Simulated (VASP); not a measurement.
# Gd2ZrN3 (P-3m1) in VASP: notebook

The runs below take Gd2ZrN3 through single point, with PBE.

Everything below comes from runs of VASP 6.6.1. Logs are shortened: lines on timing, memory, paths and dates and some standing lists are left out, and cuts for length are marked.

### 1 The cell of the first run

It takes space group P-3m1 (No. 164, trigonal). Conventional cell: a = 3.402 Å, b = 3.402 Å, c = 8.455 Å, α = 90.00°, β = 90.00°, γ = 120.00°. Gd (site symmetry 3m) has 6 N at 2.44 to 2.50 Å within 3.2 Å. Within 3.1 Å of Zr (site symmetry -3m) lie 6 N at 2.32 Å. Within 3.2 Å of N (site symmetry 3m) lie 3 Zr at 2.32 Å and 3 Gd at 2.50 Å and 3 N at 3.17 Å. Within 3.2 Å of N (site symmetry -3m) lie 6 Gd at 2.44 Å.

### 2 Single point, PBE, collinear spin, ferromagnetic start

The input, INCAR:

```
SYSTEM = Gd2ZrN3
PREC     = Accurate       ! precision mode
ENCUT    = 520            ! plane-wave cutoff, eV
EDIFF    = 1E-7           ! SCF threshold, eV
ISMEAR   = 0              ! smearing method
SIGMA    = 0.2            ! smearing width, eV
LREAL    = .FALSE.        ! projectors in reciprocal space
LASPH    = .TRUE.         ! aspherical terms in the spheres
NELM     = 150            ! most SCF steps
ALGO     = Normal         ! electronic algorithm
ISIF     = 2              ! what is computed and relaxed
LWAVE    = .FALSE.        ! write WAVECAR
LCHARG   = .FALSE.        ! write CHGCAR
ISPIN    = 2              ! spin polarisation
MAGMOM   = 7.5 7.5 7.5 7.5 0 0 0 0 0 0 0 0 ! initial moments
LORBIT   = 11             ! projections on sites
LMAXMIX  = 6              ! l up to which the mixer works
GGA      = PE             ! functional
NBANDS   = 79             ! bands
```

The input, KPOINTS:

```
regular mesh
0
G
  6 6 2
  0 0 0
```

The input, POSCAR:

```
Gd2ZrN3
1.0
    3.4021022488      0.0000000000      0.0000000000
   -1.7010511244      2.9463069737      0.0000000000
    0.0000000000      0.0000000000     16.9097401363
Gd Zr N
4 2 6
Direct
    0.6666666667      0.3333333333      0.3353326106
    0.6666666667      0.3333333333      0.8353326106
    0.3333333333      0.6666666667      0.1646673894
    0.3333333333      0.6666666667      0.6646673894
    1.0000000000      0.0000000000      0.0000000000
    1.0000000000      0.0000000000      0.5000000000
    0.3333333333      0.6666666667      0.4265611931
    0.3333333333      0.6666666667      0.9265611931
    0.6666666667      0.3333333333      0.0734388069
    0.6666666667      0.3333333333      0.5734388069
    1.0000000000      1.0000000000      0.2500000000
    1.0000000000      1.0000000000      0.7500000000
```

Potentials or basis: VASP PAW PBE potentials, release 64 (Gd, Zr_sv, N).

Started as:

```
cat potpaw_PBE.64/Gd/POTCAR potpaw_PBE.64/Zr_sv/POTCAR potpaw_PBE.64/N/POTCAR > POTCAR
mpirun -np 1 vasp_std > vasp.out
```

OUTCAR:

```text
SYSTEM = Gd2ZrN3
   PREC = Accurate
   ENCUT = 520
   EDIFF = 1E-7
   ISMEAR = 0
   LREAL = .FALSE.
   LASPH = .TRUE.
   NELM = 150
   ISIF = 2
   ISPIN = 2
   LORBIT = 11
   GGA = PE

 ion  position               nearest neighbor table
   1  0.667  0.333  0.335-  11 2.44  11 2.44  11 2.44   7 2.50   7 2.50   7 2.50   6 3.41   6 3.41
                             6 3.41   3 3.49   3 3.49   3 3.49
   2  0.667  0.333  0.835-  12 2.44  12 2.44  12 2.44   8 2.50   8 2.50   8 2.50   5 3.41   5 3.41
                             5 3.41   4 3.49   4 3.49   4 3.49
   3  0.333  0.667  0.165-  11 2.44  11 2.44  11 2.44   9 2.50   9 2.50   9 2.50   5 3.41   5 3.41
                             5 3.41   1 3.49   1 3.49   1 3.49
   4  0.333  0.667  0.665-  12 2.44  12 2.44  12 2.44  10 2.50  10 2.50  10 2.50   6 3.41   6 3.41
                             6 3.41   2 3.49   2 3.49   2 3.49
   5  0.000  0.000  0.000-   8 2.32   9 2.32   8 2.32   9 2.32   9 2.32   8 2.32   2 3.41   3 3.41
                             3 3.41   2 3.41   3 3.41   2 3.41
   6  0.000  0.000  0.500-   7 2.32  10 2.32   7 2.32  10 2.32  10 2.32   7 2.32   1 3.41   4 3.41
                             4 3.41   1 3.41   4 3.41   1 3.41
   7  0.333  0.667  0.427-   6 2.32   6 2.32   6 2.32   1 2.50   1 2.50   1 2.50
   8  0.333  0.667  0.927-   5 2.32   5 2.32   5 2.32   2 2.50   2 2.50   2 2.50
   9  0.667  0.333  0.073-   5 2.32   5 2.32   5 2.32   3 2.50   3 2.50   3 2.50
  10  0.667  0.333  0.573-   6 2.32   6 2.32   6 2.32   4 2.50   4 2.50   4 2.50
  11  0.000  0.000  0.250-   1 2.44   3 2.44   3 2.44   1 2.44   1 2.44   3 2.44
[... 8 lines left out ...]
 A1 = (   3.4021022488,   0.0000000000,   0.0000000000)
 A2 = (  -1.7010511244,   2.9463069737,   0.0000000000)
 A3 = (   0.0000000000,   0.0000000000,  16.9097401363)

Analysis of symmetry for initial positions (statically):
=====================================================================
 Subroutine PRICEL returns following result:

  LATTYP: Found a hexagonal cell.
 ALAT       =     3.4021022488
 C/A-ratio  =     2.4851898767
[... 12 lines left out ...]
 Subroutine GETGRP returns: Found 12 space group operations
 (whereof 12 operations were pure point group operations)
 out of a pool of 24 trial point group operations.

The static configuration has the point symmetry D_3d.

Analysis of symmetry for dynamics (positions and initial velocities):
=====================================================================
 Subroutine PRICEL returns following result:

  LATTYP: Found a hexagonal cell.
 ALAT       =     3.4021022488
 C/A-ratio  =     2.4851898767
[... 12 lines left out ...]
 Subroutine GETGRP returns: Found 12 space group operations
 (whereof 12 operations were pure point group operations)
 out of a pool of 24 trial point group operations.

The dynamic configuration has the point symmetry D_3d.

Analysis of structural, dynamic, and magnetic symmetry:
=====================================================================
 Subroutine PRICEL returns following result:

  LATTYP: Found a hexagonal cell.
 ALAT       =     3.4021022488
 C/A-ratio  =     2.4851898767
[... 12 lines left out ...]
 Subroutine GETGRP returns: Found 12 space group operations
 (whereof 12 operations were pure point group operations)
 out of a pool of 24 trial point group operations.

The overall configuration has the point symmetry D_3d.

 Subroutine INISYM returns: Found 12 space group operations
 (whereof 12 operations are pure point group operations),
 and found     2 'primitive' translations

----------------------------------------------------------------------------------------

                                     Primitive cell

  volume of cell :      84.7486

  direct lattice vectors                    reciprocal lattice vectors
     3.402102249  0.000000000  0.000000000     0.293935904  0.169703973  0.000000000
    -1.701051124  2.946306974  0.000000000     0.000000000  0.339407947  0.000000000
     0.000000000  0.000000000  8.454870068     0.000000000  0.000000000  0.118275029

  length of vectors
     3.402102249  3.402102249  8.454870068     0.339407947  0.339407947  0.118275029

  position of ions in fractional coordinates (direct lattice)
     0.666666667  0.333333333  0.670665221
     0.333333333  0.666666667  0.329334779
     0.000000000  0.000000000  0.000000000
     0.333333333  0.666666667  0.853122386
     0.666666667  0.333333333  0.146877614
     0.000000000  0.000000000  0.500000000

[... 52 lines left out ...]
   number of dos      NEDOS =    301   number of ions     NIONS =     12
   total plane-waves  NPLWV =  98784
   dimension x,y,z NGX =    28 NGY =   28 NGZ =  126
   dimension x,y,z NGXF=    56 NGYF=   56 NGZF=  252
   ions per type =               4   2   6
   NGX,Y,Z   is equivalent  to a cutoff of  13.68, 13.68, 12.39 a.u.
   NGXF,Y,Z  is equivalent  to a cutoff of  27.36, 27.36, 24.78 a.u.
 SYSTEM =  Gd2ZrN3
   PREC   = accura    normal or accurate (medium, high low for compatibility)
   ISTART =      0    job   : 0-new  1-cont  2-samecut
   ICHARG =      2    charge: 1-file 2-atom 10-const
   ISPIN  =      2    spin polarized calculation?
   LNONCOLLINEAR =      F non collinear calculations
   LSORBIT =      F    spin-orbit coupling
   LASPH  =      T    aspherical Exc in radial PAW
   ENCUT  =  520.0 eV  38.22 Ry    6.18 a.u.   6.33  6.33 31.44*2*pi/ulx,y,z
   NELM   =    150;   NELMIN=  2; NELMDL= -5     # of ELM steps
   EDIFF  = 0.1E-06   stopping-criterion for ELM
   LREAL  =      F    real-space projection
   EDIFFG = 0.1E-05   stopping-criterion for IOM
   NSW    =      0    number of steps for IOM
   IBRION =     -1    ionic relax: 0-MD 1-quasi-New 2-CG
   NFREE  =      0    steps in history (QN), initial steepest desc. (CG)
   ISIF   =      2    stress and relaxation
   ISYM   =      2    0-nonsym 1-usesym 2-fastsym
   POTIM  = 0.5000    time-step for ionic-motion
   TEBEG  =    0.0;   TEEND  =   0.0 temperature during run
   PSTRESS=    0.0 pullay stress
   NELECT =     126.0000    total number of electrons
   NUPDOWN=      -1.0000    fix difference up-down
   EMIN   =  10.00;   EMAX   =-10.00  energy-range for DOS
   EFERMI =   0.00;   METHOD = LEGACY
   ISMEAR =     0;   SIGMA  =   0.20  broadening in eV -4-tet -1-fermi 0-gaus
   EFERMI_NEDOS =   21; number of points for ismear=-14 and -15
   IALGO  =     38    algorithm
   IMIX   =      4    mixing-type and parameters
     AMIX     =   0.40;   BMIX     =  1.00
     AMIX_MAG =   1.60;   BMIX_MAG =  1.00
  volume/ion in A,a.u.               =      14.12        95.32
  Fermi-wavevector in a.u.,A,eV,Ry     =   1.483011  2.802484 29.923570  2.199320
  Thomas-Fermi vector in A             =   2.596725
   LORBIT       =     11    0 simple, 1 ext, 2 COOP (PROOUT), +10 PAW based schemes
   GGA     = PE    functional components
   LHFCALC =     F    Hartree Fock is set to
   AEXX    =    0.0000 exact exchange contribution
   IVDW    =     0    specifies the selected vdW correction
   LEPSILON=     F    determine dielectric tensor
   LRPA    =     F    only Hartree local field effects (RPA)
 spin polarized calculation
 Gauss-broadening in eV      SIGMA  =   0.20
  energy-cutoff  :      520.00
  volume of cell :      169.50
 maximum number of plane-waves:      4587
 NGX is ok and might be reduce to    28
   NGX = 13   NGY = 13   NGZ = 63

 number of electron     126.0000031 magnetization      27.7614048

 Free energy of the ion-electron system (eV)
  ---------------------------------------------------
  ext. energy  EPLUGINS =         0.00000000
  ---------------------------------------------------
  free energy    TOTEN  =      -133.83127270 eV

  energy without entropy =     -133.76285722  energy(sigma->0) =     -133.79706496

 E-fermi :   6.8436     XC(G=0): -11.9526

 val. band max:        6.7986649814   @ k =   0.1667   0.0000   0.0000
 cond. band min:       6.8552573778   @ k =   0.3333   0.1667   0.5000
 fundamental gap:      0.0565923964
 Fermi energy:         6.8436082138

 spin component 1

 k-point     1 :       0.0000    0.0000    0.0000
  band No.  band energies     occupation
      1     -42.6199      1.00000
      2     -42.6199      1.00000
      3     -37.6230      1.00000
      4     -37.6225      1.00000
      5     -37.5694      1.00000
      6     -37.5689      1.00000
[... 1081 lines left out ...]
     74       3.9188      1.00000
     75       4.1572      1.00000
 Fermi energy:         6.8436082138

 spin component 2

 k-point     1 :       0.0000    0.0000    0.0000
  band No.  band energies     occupation
      1     -42.6499      1.00000
      2     -42.6499      1.00000
      3     -34.5456      1.00000
      4     -34.5449      1.00000
      5     -34.4761      1.00000
      6     -34.4755      1.00000
[... 1081 lines left out ...]
     74       8.3314      0.00000
     75       8.3898      0.00000
 [bands above 75 left out]

------------------------ aborting loop because EDIFF is reached ----------------------------------------

  FORCE on cell =-STRESS in cart. coord.  units (eV):
  Direction    XX          YY          ZZ          XY          YZ          ZX
  --------------------------------------------------------------------------------------
  -------------------------------------------------------------------------------------
  Total        0.1942780      0.1942780     -0.0249723     -0.0000000      0.0000000      0.0000000
  in kB        1.8364196      1.8364196     -0.2360511     -0.0000000      0.0000000      0.0000000
  external PRESSURE =       1.1455960 kB  Pullay stress =       0.0000000 kB

 VOLUME and BASIS-vectors are now :
 -----------------------------------------------------------------------------
  energy-cutoff  :      520.00
  volume of cell :      169.50
      direct lattice vectors                 reciprocal lattice vectors
     3.402102249  0.000000000  0.000000000     0.293935904  0.169703973  0.000000000
    -1.701051124  2.946306974  0.000000000     0.000000000  0.339407947  0.000000000
     0.000000000  0.000000000 16.909740136     0.000000000  0.000000000  0.059137514

 POSITION                                       TOTAL-FORCE (eV/Angst)
 -----------------------------------------------------------------------------------
      1.70105      0.98210      5.67039        -0.000000      0.000000     -0.009277
      1.70105      0.98210     14.12526        -0.000000      0.000000     -0.009277
     -0.00000      1.96420      2.78448         0.000000     -0.000000      0.009277
     -0.00000      1.96420     11.23935         0.000000     -0.000000      0.009277
      0.00000      0.00000      0.00000         0.000000     -0.000000     -0.000000
      0.00000      0.00000      8.45487         0.000000     -0.000000     -0.000000
     -0.00000      1.96420      7.21304        -0.000000      0.000000      0.027394
     -0.00000      1.96420     15.66791        -0.000000      0.000000      0.027394
      1.70105      0.98210      1.24183        -0.000000     -0.000000     -0.027394
      1.70105      0.98210      9.69670         0.000000     -0.000000     -0.027394
      0.00000      0.00000      4.22744         0.000000     -0.000000     -0.000000
      0.00000      0.00000     12.68231         0.000000     -0.000000     -0.000000
 -----------------------------------------------------------------------------------
    total drift:                                0.000000     -0.000000      0.000000

  FREE ENERGIE OF THE ION-ELECTRON SYSTEM (eV)
  ---------------------------------------------------
  free  energy   TOTEN  =      -133.8312727013 eV

  energy  without entropy=     -133.7628572196  energy(sigma->0) =     -133.79706496

 total charge

# of ion       s       p       d       f       tot
--------------------------------------------------
    1        2.034   5.661   0.586   7.012  15.292
    2        2.034   5.661   0.586   7.012  15.292
    3        2.034   5.661   0.586   7.012  15.292
    4        2.034   5.661   0.586   7.012  15.292
    5        2.164   6.028   1.504   0.000   9.695
    6        2.164   6.028   1.504   0.000   9.695
    7        1.247   2.415   0.000   0.000   3.662
    8        1.247   2.415   0.000   0.000   3.662
    9        1.247   2.415   0.000   0.000   3.662
   10        1.247   2.415   0.000   0.000   3.662
   11        1.252   2.414   0.000   0.000   3.665
   12        1.252   2.414   0.000   0.000   3.665
--------------------------------------------------
tot         19.953  49.184   5.350  28.050 102.536

 magnetization (x)

# of ion       s       p       d       f       tot
--------------------------------------------------
    1       -0.005  -0.078   0.073   6.783   6.772
    2       -0.005  -0.078   0.073   6.783   6.772
    3       -0.005  -0.078   0.073   6.783   6.772
    4       -0.005  -0.078   0.073   6.783   6.772
    5       -0.003  -0.001  -0.043   0.000  -0.047
    6       -0.003  -0.001  -0.043   0.000  -0.047
    7       -0.003  -0.019   0.000   0.000  -0.021
    8       -0.003  -0.019   0.000   0.000  -0.021
    9       -0.003  -0.019   0.000   0.000  -0.021
   10       -0.003  -0.019   0.000   0.000  -0.021
   11       -0.007  -0.067   0.000   0.000  -0.074
   12       -0.007  -0.067   0.000   0.000  -0.074
--------------------------------------------------
tot         -0.053  -0.525   0.206  27.131  26.759
```

Run time: 1.7 h. Hardware: 1 thread of Oxide Virtual Turin-like, shared host; peak memory 0.54 GiB.

Results:

| Item | Value |
| --- | --- |
| Free energy | -133.8313 eV |
| Pressure | 0.1 GPa |
| Largest force | 0.027 eV/Å |
| Net moment | 27.76 μB per cell |
| Site moments | Gd +6.77; Zr -0.05; N -0.02, -0.07 (equal values listed once) μB |
| Valence electrons inside the program's atomic spheres | Gd 15.29; Zr 9.70; N 3.66, 3.67 (equal values listed once) |

Forces on the atoms (eV/Å):
```
Gd   0.000  0.000 -0.009
Gd   0.000  0.000 -0.009
Gd   0.000  0.000  0.009
Gd   0.000  0.000  0.009
Zr   0.000  0.000  0.000
Zr   0.000  0.000  0.000
N    0.000  0.000  0.027
N    0.000  0.000  0.027
N    0.000  0.000 -0.027
N    0.000  0.000 -0.027
N    0.000  0.000  0.000
N    0.000  0.000  0.000
```

Stress tensor (GPa, compression positive):
```
 0.18  0.00  0.00
 0.00  0.18  0.00
 0.00  0.00 -0.02
```

Caveat: the highest band isn't always empty, so the run may have too few bands; spin-orbit coupling is left out, which moves the levels of the heavy elements; semilocal functionals describe open f shells poorly, which spoils levels, moments and volumes. The state reached can hang on the start; a lower one may exist.

[end of part 1 of 2]

Follow-up:

The output of one of the VASP runs behind these results (Gd2ZrN3, PBE, 6×6×2 mesh) holds a warning:

```
Your highest band is occupied at some k-points! Unless you are
performing a calculation for an insulator or semiconductor, without
unoccupied bands, you have included TOO FEW BANDS!! Please increase
the parameter NBANDS in file INCAR to ensure that the highest band
is unoccupied at all k-points. It is always recommended to include
a few unoccupied bands to accelerate the convergence of
molecular-dynamics runs (even for insulators or semiconductors),
since the presence of unoccupied bands improves wavefunction
prediction and helps to suppress 'band-crossings'.
```

With 79 bands the highest one wasn't always empty. A run without an empty band can't tell whether further states should be occupied, and if they should, its results are off.

The run was repeated with this line in the INCAR, and nothing else changed:

```
NBANDS = 111
```

The warning no longer appears.

|  | first run | second run |
| --- | --- | --- |
| energy per atom, σ → 0 (eV) | -11.1498 | -11.1498 |
| pressure (GPa) | 0.11 | 0.13 |
| size of the cell's net moment (μB) | 27.76 | 27.76 |
| largest force on an atom (eV/Å) | 0.027 | 0.025 |

Here the changes are small in absolute terms, which could only be known by checking.

Both runs used VASP 6.6.1, the later one in a build with local bug fixes. The second took 43 min on one core of an Intel Xeon 6975P-C, on a shared host.
